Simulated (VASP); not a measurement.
# TePb (Fm-3m) in VASP: a series of runs

TePb is run at these levels: r2SCAN; tasks: dielectric tensor.

All numbers are computed with VASP 6.6.1; they aren't measurements. Logs are shortened: lines on timing, memory, paths and dates and some standing lists are left out, and cuts for length are marked.

### Step 1. The cell of the first run

The structure is cubic, space group Fm-3m (No. 225). Conventional cell: a = 6.601 Å, b = 6.601 Å, c = 6.601 Å, α = 90.00°, β = 90.00°, γ = 90.00°. Within 4.3 Å of Pb (site symmetry m-3m) lie 6 Te at 3.30 Å. Within 4.3 Å of Te (site symmetry m-3m) lie 6 Pb at 3.30 Å.

### Step 2. Dielectric tensor, r2SCAN (strain +1.0%)

The input, INCAR:

```
SYSTEM = TePb
PREC = Accurate
ENCUT = 520
EDIFF = 1E-8
ISMEAR = 0
SIGMA = 0.01
LREAL = .False.
LASPH = .True.
NELM = 60
ALGO = Normal
ISIF = 2
LWAVE = .False.
LCHARG = .False.
METAGGA = R2SCAN
LMIXTAU = .True.
LCALCEPS = .True.
```

The input, KPOINTS:

```
regular mesh
0
Gamma
  6 6 6
  0 0 0
```

The input, POSCAR:

```
TePb
1.0
    0.0000000000      3.3005152173      3.3005152173
    3.3005152173      0.0000000000      3.3005152173
    3.3005152173      3.3005152173      0.0000000000
Pb Te
1 1
Direct
    0.0000000000      0.0000000000      0.0000000000
    0.5000000000      0.5000000000      0.5000000000
```

Potentials or basis: VASP PAW PBE potentials, release 64 (Pb_d, Te).

Run with:

```bash
$ cat potpaw_PBE.64/Pb_d/POTCAR potpaw_PBE.64/Te/POTCAR > POTCAR
$ mpirun -np 1 vasp_std > vasp.out
```

OUTCAR:

```text
SYSTEM = TePb
   PREC = Accurate
   ENCUT = 520
   EDIFF = 1E-8
   ISMEAR = 0
   LREAL = .False.
   LASPH = .True.
   NELM = 60
   ISIF = 2
   METAGGA = R2SCAN

 ion  position               nearest neighbor table
   1  0.000  0.000  0.000-   2 3.30   2 3.30   2 3.30   2 3.30   2 3.30   2 3.30
   2  0.500  0.500  0.500-   1 3.30   1 3.30   1 3.30   1 3.30   1 3.30   1 3.30

  LATTYP: Found a face centered cubic cell.
 ALAT       =     6.6010304346

  Lattice vectors:

 A1 = (   0.0000000000,   3.3005152173,   3.3005152173)
 A2 = (   3.3005152173,   0.0000000000,   3.3005152173)
 A3 = (   3.3005152173,   3.3005152173,   0.0000000000)

Analysis of symmetry for initial positions (statically):
=====================================================================
 Subroutine PRICEL returns:
 Original cell was already a primitive cell.

 Routine SETGRP: Setting up the symmetry group for a
 face centered cubic supercell.

 Subroutine GETGRP returns: Found 48 space group operations
 (whereof 48 operations were pure point group operations)
 out of a pool of 48 trial point group operations.

The static configuration has the point symmetry O_h .

Analysis of symmetry for dynamics (positions and initial velocities):
=====================================================================
 Subroutine PRICEL returns:
 Original cell was already a primitive cell.

 Routine SETGRP: Setting up the symmetry group for a
 face centered cubic supercell.

 Subroutine GETGRP returns: Found 48 space group operations
 (whereof 48 operations were pure point group operations)
 out of a pool of 48 trial point group operations.

The dynamic configuration has the point symmetry O_h .

 Subroutine INISYM returns: Found 48 space group operations
 (whereof 48 operations are pure point group operations),
 and found     1 'primitive' translations

----------------------------------------------------------------------------------------

                                     Primitive cell

  volume of cell :      71.9077

  direct lattice vectors                    reciprocal lattice vectors
     0.000000000  3.300515217  3.300515217    -0.151491500  0.151491500  0.151491500
     3.300515217  0.000000000  3.300515217     0.151491500 -0.151491500  0.151491500
     3.300515217  3.300515217  0.000000000     0.151491500  0.151491500 -0.151491500

  length of vectors
     4.667633383  4.667633383  4.667633383     0.262390974  0.262390974  0.262390974

  position of ions in fractional coordinates (direct lattice)
     0.000000000  0.000000000  0.000000000
     0.500000000  0.500000000  0.500000000

  ion indices of the primitive-cell ions
   primitive index   ion index
                 1           1
                 2           2

----------------------------------------------------------------------------------------

 KPOINTS: regular mesh

Automatic generation of k-mesh.
 Grid dimensions read from file:
 generate k-points for:    6    6    6

 Generating k-lattice:

  Cartesian coordinates                     Fractional coordinates (reciprocal lattice)
    -0.025248583  0.025248583  0.025248583     0.166666667  0.000000000  0.000000000
     0.025248583 -0.025248583  0.025248583     0.000000000  0.166666667  0.000000000
     0.025248583  0.025248583 -0.025248583     0.000000000  0.000000000  0.166666667

  Length of vectors
     0.043731829  0.043731829  0.043731829

  Shift w.r.t. Gamma in fractional coordinates (k-lattice)
     0.000000000  0.000000000  0.000000000

 Subroutine IBZKPT returns following result:
 ===========================================

 Found     16 irreducible k-points:

 Following reciprocal coordinates:
            Coordinates               Weight
  0.000000  0.000000  0.000000      1.000000
  0.166667  0.000000  0.000000      8.000000
  0.333333  0.000000  0.000000      8.000000
  0.500000  0.000000  0.000000      4.000000
  0.166667  0.166667  0.000000      6.000000
  0.333333  0.166667  0.000000     24.000000
[... 8 lines left out ...]
 -0.333333  0.333333  0.166667     24.000000
 -0.333333  0.500000  0.166667     12.000000
   k-points           NKPTS =     16   k-points in BZ     NKDIM =     16   number of bands    NBANDS=     14
   number of dos      NEDOS =    301   number of ions     NIONS =      2
   total plane-waves  NPLWV =  46656
   dimension x,y,z NGX =    36 NGY =   36 NGZ =   36
   dimension x,y,z NGXF=    72 NGYF=   72 NGZF=   72
   ions per type =               1   1
   NGX,Y,Z   is equivalent  to a cutoff of  12.82, 12.82, 12.82 a.u.
   NGXF,Y,Z  is equivalent  to a cutoff of  25.64, 25.64, 25.64 a.u.
 SYSTEM =  TePb
   PREC   = accura    normal or accurate (medium, high low for compatibility)
   ISTART =      0    job   : 0-new  1-cont  2-samecut
   ICHARG =      2    charge: 1-file 2-atom 10-const
   ISPIN  =      1    spin polarized calculation?
   LNONCOLLINEAR =      F non collinear calculations
   LSORBIT =      F    spin-orbit coupling
   LASPH  =      T    aspherical Exc in radial PAW
   ENCUT  =  520.0 eV  38.22 Ry    6.18 a.u.   8.68  8.68  8.68*2*pi/ulx,y,z
   NELM   =     60;   NELMIN=  2; NELMDL= -5     # of ELM steps
   EDIFF  = 0.1E-07   stopping-criterion for ELM
   LREAL  =      F    real-space projection
   EDIFFG = 0.1E-06   stopping-criterion for IOM
   NSW    =      0    number of steps for IOM
   IBRION =     -1    ionic relax: 0-MD 1-quasi-New 2-CG
   NFREE  =      0    steps in history (QN), initial steepest desc. (CG)
   ISIF   =      2    stress and relaxation
   ISYM   =      2    0-nonsym 1-usesym 2-fastsym
   POTIM  = 0.5000    time-step for ionic-motion
   TEBEG  =    0.0;   TEEND  =   0.0 temperature during run
   PSTRESS=    0.0 pullay stress
   NELECT =      20.0000    total number of electrons
   NUPDOWN=      -1.0000    fix difference up-down
   EMIN   =  10.00;   EMAX   =-10.00  energy-range for DOS
   EFERMI =   0.00;   METHOD = LEGACY
   ISMEAR =     0;   SIGMA  =   0.01  broadening in eV -4-tet -1-fermi 0-gaus
   EFERMI_NEDOS =   21; number of points for ismear=-14 and -15
   IALGO  =     38    algorithm
   IMIX   =      4    mixing-type and parameters
     AMIX     =   0.40;   BMIX     =  1.00
     AMIX_MAG =   1.60;   BMIX_MAG =  1.00
  volume/ion in A,a.u.               =      35.95       242.63
  Fermi-wavevector in a.u.,A,eV,Ry     =   1.068628  2.019414 15.537379  1.141965
  Thomas-Fermi vector in A             =   2.204282
   LORBIT       =      0    0 simple, 1 ext, 2 COOP (PROOUT), +10 PAW based schemes
   METAGGA = R2SCAN    functional components
   LHFCALC =     F    Hartree Fock is set to
   AEXX    =    0.0000 exact exchange contribution
   IVDW    =     0    specifies the selected vdW correction
   LEPSILON=     F    determine dielectric tensor
   LRPA    =     F    only Hartree local field effects (RPA)
   LRPA       =     F
 non-spin polarized calculation
 Gauss-broadening in eV      SIGMA  =   0.01
  energy-cutoff  :      520.00
  volume of cell :       71.91
 maximum number of plane-waves:      1964
   NGX = 17   NGY = 17   NGZ = 17

 Total electronic dipole moment: p[elc]=(     0.00000    -0.00000     0.00000 ) |e| Angst

 number of electron      19.9999997 magnetization

 Free energy of the ion-electron system (eV)
  ---------------------------------------------------
  ext. energy  EPLUGINS =         0.00000000
  ---------------------------------------------------
  free energy    TOTEN  =       -82.69910025 eV

  energy without entropy =      -82.69910025  energy(sigma->0) =      -82.69910025

 E-fermi :   4.7439     XC(G=0):  -9.5113

 val. band max:        4.6876047351   @ k =   0.0000   0.0000   0.5000
 cond. band min:   10000.0000000000   @ k =   0.0000   0.0000   0.0000
 fundamental gap:   9995.3123952649
 Fermi energy:         4.7438896378

 k-point     1 :       0.0000    0.0000    0.0000
  band No.  band energies     occupation
      1     -12.5818      2.00000
      2     -12.5817      2.00000
      3     -12.5751      2.00000
      4     -12.5750      2.00000
      5     -12.5750      2.00000
      6      -7.2818      2.00000
      7      -1.1043      2.00000
      8       3.4586      2.00000
      9       3.4586      2.00000
     10       3.4586      2.00000
     11   10000.0000      0.00000
     12   10000.0000      0.00000
     13   10000.0000      0.00000
     14   10000.0000      0.00000

 k-point     2 :       0.1667    0.0000    0.0000
  band No.  band energies     occupation
      1     -12.5845      2.00000
      2     -12.5844      2.00000
      3     -12.5744      2.00000
      4     -12.5721      2.00000
      5     -12.5720      2.00000
      6      -7.0552      2.00000
      7      -1.7678      2.00000
      8       3.5300      2.00000
      9       3.5301      2.00000
     10       3.8137      2.00000
     11   10000.0000      0.00000
     12   10000.0000      0.00000
     13   10000.0000      0.00000
     14   10000.0000      0.00000

 k-point     3 :       0.3333    0.0000    0.0000
  band No.  band energies     occupation
      1     -12.5907      2.00000
      2     -12.5906      2.00000
      3     -12.5733      2.00000
      4     -12.5652      2.00000
      5     -12.5652      2.00000
      6      -6.4434      2.00000
      7      -3.0672      2.00000
      8       3.7345      2.00000
      9       3.7348      2.00000
     10       4.3676      2.00000
     11   10000.0000      0.00000
     12   10000.0000      0.00000
     13   10000.0000      0.00000
     14   10000.0000      0.00000
[... 324 lines left out ...]
 k-point    23 :       0.0000    0.1667    0.1667
  band No.  band energies     occupation
      1     -12.5909      2.00000
      2     -12.5796      2.00000
      3     -12.5768      2.00000
      4     -12.5704      2.00000
      5     -12.5703      2.00000
      6      -6.9817      2.00000
      7      -1.8121      2.00000
      8       3.0639      2.00000
      9       3.0640      2.00000
     10       4.3813      2.00000
     11   10000.0000      0.00000
     12   10000.0000      0.00000
     13   10000.0000      0.00000
     14   10000.0000      0.00000

 k-point    24 :       0.0000    0.3333    0.1667
  band No.  band energies     occupation
      1     -12.5996      2.00000
      2     -12.5821      2.00000
      3     -12.5761      2.00000
      4     -12.5661      2.00000
      5     -12.5639      2.00000
      6      -6.5038      2.00000
      7      -2.6619      2.00000
      8       2.9212      2.00000
      9       2.9959      2.00000
     10       3.6425      2.00000
     11   10000.0000      0.00000
     12   10000.0000      0.00000
     13   10000.0000      0.00000
     14   10000.0000      0.00000

 [... further k-points ...]

------------------------ aborting loop because EDIFF is reached ----------------------------------------

            Ionic dipole moment: p[ion]=(   -19.80309   -19.80309   -19.80309 ) |e| Angst

 Total electronic dipole moment: p[elc]=(     0.00051     0.00051     0.07995 ) |e| Angst

 MACROSCOPIC STATIC DIELECTRIC TENSOR (including local field effects)
 ------------------------------------------------------
          21.119482    -0.000000     0.000000
          -0.000000    21.119482     0.000000
          -0.000000    -0.000000    21.119482
 ------------------------------------------------------

 PIEZOELECTRIC TENSOR (including local field effects) (e Angst)
          XX          YY          ZZ          XY          YZ          ZX
  --------------------------------------------------------------------------------
  x     0.00000     0.00000     0.00000     0.00000     0.00000     0.00000
  y     0.00000     0.00000     0.00000     0.00000     0.00000     0.00000
  z     0.00000     0.00000     0.00000     0.00000     0.00000     0.00000

 PIEZOELECTRIC TENSOR (including local field effects) (C/m^2)
          XX          YY          ZZ          XY          YZ          ZX
  --------------------------------------------------------------------------------
  x     0.00000     0.00000     0.00000     0.00000     0.00000     0.00000
  y     0.00000     0.00000     0.00000     0.00000     0.00000     0.00000
  z     0.00000     0.00000     0.00000     0.00000     0.00000     0.00000

 BORN EFFECTIVE CHARGES (including local field effects) (in |e|, cummulative output)
 ---------------------------------------------------------------------------------
 ion    1
    1     5.62225     0.00000    -0.00000
    2     0.00000     5.62225     0.00000
    3     0.00000     0.00000     5.62225
 ion    2
    1    -5.62225    -0.00000    -0.00000
    2    -0.00000    -5.62225     0.00000
    3    -0.00000    -0.00000    -5.62225

  FORCE on cell =-STRESS in cart. coord.  units (eV):
  Direction    XX          YY          ZZ          XY          YZ          ZX
  --------------------------------------------------------------------------------------
  -------------------------------------------------------------------------------------
  Total       -0.5377313     -0.5377313     -0.5377313      0.0000000     -0.0000000      0.0000000
  in kB      -11.9812095    -11.9812095    -11.9812095      0.0000000     -0.0000000      0.0000000
  external PRESSURE =     -11.9812095 kB  Pullay stress =       0.0000000 kB

 VOLUME and BASIS-vectors are now :
 -----------------------------------------------------------------------------
  energy-cutoff  :      520.00
  volume of cell :       71.91
      direct lattice vectors                 reciprocal lattice vectors
     0.000000000  3.300515217  3.300515217    -0.151491500  0.151491500  0.151491500
     3.300515217  0.000000000  3.300515217     0.151491500 -0.151491500  0.151491500
     3.300515217  3.300515217  0.000000000     0.151491500  0.151491500 -0.151491500

 POSITION                                       TOTAL-FORCE (eV/Angst)
 -----------------------------------------------------------------------------------
      0.00000      0.00000      0.00000         0.000000     -0.000000      0.000000
      3.30052      3.30052      3.30052        -0.000000      0.000000     -0.000000
 -----------------------------------------------------------------------------------
    total drift:                               -0.000000      0.000000      0.000000

  FREE ENERGIE OF THE ION-ELECTRON SYSTEM (eV)
  ---------------------------------------------------
  free  energy   TOTEN  =       -82.6991002484 eV

  energy  without entropy=      -82.6991002484  energy(sigma->0) =      -82.69910025
```

Run time: 57 min. Hardware: 1 thread of Intel Xeon Platinum 8559C (Emerald Rapids), shared host; peak memory 0.47 GiB.

What came out:

| Property | Result |
| --- | --- |
| Band gap on the k mesh | 1.15 eV |
| Electronic dielectric tensor (diagonal) | 21.12 |
| Born charges (mean of the diagonal) | Pb +5.62; Te -5.62 e |

Electronic dielectric tensor:
```
21.12  0.00  0.00
 0.00 21.12  0.00
 0.00  0.00 21.12
```

Born effective charge tensors (e):
atom 1, Pb
```
5.62 0.00 0.00
0.00 5.62 0.00
0.00 0.00 5.62
```
atom 2, Te
```
-5.62  0.00  0.00
 0.00 -5.62  0.00
 0.00  0.00 -5.62
```

Dipole moments of the cell (e·Å, modulo the quantum; the electronic one includes what the last applied field induces): ionic -19.803, -19.803, -19.803; electronic 0.001, 0.001, 0.080

Caveat: the cell differs from its parent crystal (strain +1.0%); the structure was generated, so it needn't be the stable form of TePb; the PAW data sets were made with another functional, which shifts forces and pressure a little; spin-orbit coupling is left out, which moves the levels of the heavy elements. A k mesh can miss the band edges.

(Continued in part 2 of 2.)

Where the log of VASP gives a gap of about 10000 eV, its empty bands hold a placeholder energy. The results here don't use that gap.

A field or a displacement lowers the symmetry, so a later listing in VASP's log can have more k points than the NKPTS at its start.

A closer look at the VASP input:

The output of one of the VASP runs behind these results (TePb, r2SCAN, 6×6×6 mesh) holds a warning:

```
One or more components of EFIELD_PEAD are too large for comfort. In
all probability, you are too near to the onset of Zener tunneling.
Possible SOLUTIONS:
) Choose a smaller electric field.
) Use a less dense grid of k-points.
```

The finite field is too strong for this gap and k mesh. Near the onset of Zener tunnelling the polarised state is no longer stable, and the response needn't be linear. A weaker field also needs a tight EDIFF, as the signal shrinks with it.

So the calculation was run again with this line in the INCAR, all else as before:

```
EFIELD_PEAD = 0.002 0.002 0.002
```

The warning no longer appears.

|  | first run | second run |
| --- | --- | --- |
| electronic dielectric constant, mean of the diagonal | 21.12 | 21.08 |
| largest Born charge in size, mean of the diagonal (e) | 5.62 | 5.67 |

With the change the largest Born charge rises by 0.05 e. The weaker field's signal is nearer the noise of the electronic convergence, so the difference is a guide to the uncertainty rather than a correction.

Both runs used VASP 6.6.1, the later one in a build with local bug fixes that don't change this comparison. The second took 24 min on one core of an Intel Xeon 6975P-C, on a shared host.
